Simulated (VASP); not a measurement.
A run of VASP 6.6.1 is set up as follows.

INCAR

```
ALGO     = Normal         # electronic algorithm
EDIFF    = 1E-6           # SCF threshold, eV
ENCUT    = 600            # plane-wave cutoff, eV
GGA_COMPAT= F            
ISIF     = 2              # what is computed and relaxed
ISMEAR   = 0              # smearing method
LASPH    = T              # aspherical terms in the spheres
LCHARG   = F              # write CHGCAR
LREAL    = F              # projectors in reciprocal space
LWAVE    = F              # write WAVECAR
NBANDS   = 24             # bands
NELM     = 120            # most SCF steps
PREC     = Accurate       # precision mode
SIGMA    = 0.05           # smearing width, eV
```

Contents of KPOINTS:

```
k-points
0
Gamma
  12 12 6
```

The input POSCAR:

```
MgO
1.0
    3.2808071791      0.0000000000      0.0000000000
   -1.6404035896      2.8412623620      0.0000000000
    0.0000000000      0.0000000000      4.7180247818
Mg O
2 2
Direct
    0.6666666667      0.3333333333      0.7500000000
    0.3333333333      0.6666666667      0.2500000000
    0.6666666667      0.3333333333      0.2500000000
    0.3333333333      0.6666666667      0.7500000000
```

Potentials or basis: VASP PAW LDA potentials, release 64 (Mg_sv, O).

The run is started by

```sh
$ cat potpaw_LDA.64/Mg_sv/POTCAR potpaw_LDA.64/O/POTCAR > POTCAR
$ mpirun -np 1 vasp_std > vasp.out
```

Problem. Estimate the band gap on the k mesh.

Solution. 3.20 eV, direct.

Problem. Predict the pressure.

Solution. 3.4 GPa.

Stress tensor (GPa, compression positive):
```
 11.90   0.00   0.00
  0.00  11.90   0.00
  0.00   0.00 -13.68
```

Caveat: the cutoff is under 1.25 times the usual one of these potentials, so pressure, stress and relaxed cells hold a basis-set (Pulay) error. A k mesh can miss the band edges.

A closer look at the VASP input:

A setting needs another look in the VASP run above. ENCUT = 600 eV leaves little margin over the default cutoff (ENMAX) of the Mg_sv potential. An incomplete basis shows most in the stress, where it acts as a false pressure (Pulay stress), and so also in a relaxed cell. The usual choice for stresses is about 1.3 times the largest ENMAX.

The run was repeated with this line in the INCAR, and nothing else changed:

```
ENCUT = 650
```

|  | first run | second run |
| --- | --- | --- |
| pressure (GPa) | 3.37 | 3.03 |
| gap on the k mesh (eV) | 3.20 | 3.20 |

With the change the pressure falls by 0.34 GPa. As far as this setting goes, the second run's values are the better ones. The other settings and the input cell are as before, and weren't tested.

Both runs used VASP 6.6.1, the later one in a build with local bug fixes that don't change this comparison. The second took 31 s on one core of an Intel Xeon 6975P-C, on a shared host.
